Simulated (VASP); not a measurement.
RbTe4: relaxation of cell and atoms with PBE+D3(BJ)

The system is RbTe4.

```
Rb Te
1.0
     4.37573    0.00000    0.00000
     0.00000    4.37573    0.00000
     0.00000    0.00000    9.59680
Rb Te
1 4
Direct
  0.50000 0.50000 0.00000
  0.50000 0.00000 0.68869
  0.00000 0.50000 0.68869
  0.50000 0.00000 0.31131
  0.00000 0.50000 0.31131
```

The cell was built by a generator and needn't be a form met in nature.

```yaml
Program: VASP 6.6.1
Task: relaxation of cell and atoms
Functional: PBE
Dispersion: D3(BJ)
Potentials_or_basis: VASP PAW PBE potentials, release 64 (Rb_sv, Te)
Cutoff: 600 eV
k_mesh: 8 × 8 × 4
Occupations: gaussian, width 0.1 eV
Spin: no spin polarisation
Dipole_correction: no
Further_INCAR_settings: ALGO = Normal; EDIFF = 1e-06; IBRION = 2; EDIFFG = -0.01; NSW = 100; ISIF = 3
```

```json
{
 "Relaxed volume": "36.92 Å³/atom",
 "Relaxed cell": "a = 4.348 Å, b = 4.348 Å, c = 9.764 Å, α = 90.00°, β = 90.00°, γ = 90.00°",
 "Space group after relaxing (to 0.05 Å)": "P4/mmm (No. 123)",
 "Energy gained by relaxing": "3.1 meV/atom",
 "Ionic steps": "5",
 "Pressure after relaxing": "0.0 GPa",
 "Largest force after relaxing": "0.004 eV/Å",
 "Dispersion energy per atom": "-0.361 eV"
}
```

Forces in eV/Å, atoms in the order of the input:
```
Rb   0.000  0.000  0.000
Te   0.000  0.000  0.004
Te   0.000  0.000  0.004
Te   0.000  0.000 -0.004
Te   0.000  0.000 -0.004
```

Step by step:
```tsv
step	energy change (eV)	largest force (eV/Å)	pressure (GPa)	volume (Å³)
1	0.0000	0.0275	-0.21	183.75
2	-0.0133	0.0090	0.35	182.45
3	-0.0133	0.0102	0.32	182.52
4	-0.0155	0.0051	0.05	184.22
5	-0.0156	0.0043	-0.01	184.59
```

Final structure:
```
Rb Te
1.0
     4.34787    0.00000    0.00000
     0.00000    4.34787    0.00000
     0.00000    0.00000    9.76446
Rb Te
1 4
Direct
  0.50000 0.50000 0.00000
  0.50000 0.00000 0.68890
  0.00000 0.50000 0.68890
  0.50000 0.00000 0.31110
  0.00000 0.50000 0.31110
```

Levels at points of the mesh, in eV from the Fermi level:
```csv
k point,band 14,band 15,band 16,band 17,band 18,band 19
"(0.00, 0.00, 0.00)",-2.21,-0.36,1.38,1.48,2.74,2.74
"(0.50, 0.00, 0.00)",-1.30,-1.24,-1.13,-1.07,-0.86,-0.78
"(0.50, 0.50, 0.00)",-2.08,-0.67,-0.67,2.20,2.94,4.41
"(0.00, 0.00, 0.50)",-2.77,-0.18,1.02,2.17,2.71,2.71
"(0.50, 0.00, 0.50)",-1.31,-1.18,-1.16,-1.12,-0.93,-0.93
"(0.50, 0.50, 0.50)",-2.21,-0.48,-0.48,2.64,3.42,3.73
```

It took 9.2 min on 1 thread of Intel(R) Xeon(R) Platinum 8488C (Sapphire Rapids), with other jobs on the host, peak memory 0.45 GiB.

Caveat: the bands computed are all filled at some k points, so no gap is given. The run has no spin-orbit coupling, so splittings on Te are missing.

A second look at the settings:

The output of the VASP run above holds a warning:

```
Your highest band is occupied at some k-points! Unless you are
performing a calculation for an insulator or semiconductor, without
unoccupied bands, you have included TOO FEW BANDS!! Please increase
the parameter NBANDS in file INCAR to ensure that the highest band
is unoccupied at all k-points. It is always recommended to include
a few unoccupied bands to accelerate the convergence of
molecular-dynamics runs (even for insulators or semiconductors),
since the presence of unoccupied bands improves wavefunction
prediction and helps to suppress 'band-crossings'.
```

With 20 bands the highest one wasn't always empty. A run without an empty band can't tell whether further states should be occupied, and if they should, its results are off.

So the calculation was run again with this line in the INCAR, all else as before:

```
NBANDS = 28
```

The warning no longer appears.

|  | first run | second run |
| --- | --- | --- |
| relaxed volume per atom (Å³) | 36.92 | 36.90 |
| relaxed length of the first cell vector (Å) | 4.348 | 4.348 |
| relaxed length of the third cell vector (Å) | 9.764 | 9.762 |

Here the values hardly move, which could only be known by checking.

Both runs used VASP 6.6.1, the later one in a build with local bug fixes. The second took 6.6 min on one core of an Intel Xeon 6975P-C, on a shared host.

Command line:

```sh
cat potpaw_PBE.64/Rb_sv/POTCAR potpaw_PBE.64/Te/POTCAR > POTCAR
mpirun -np 1 vasp_std > vasp.out
```
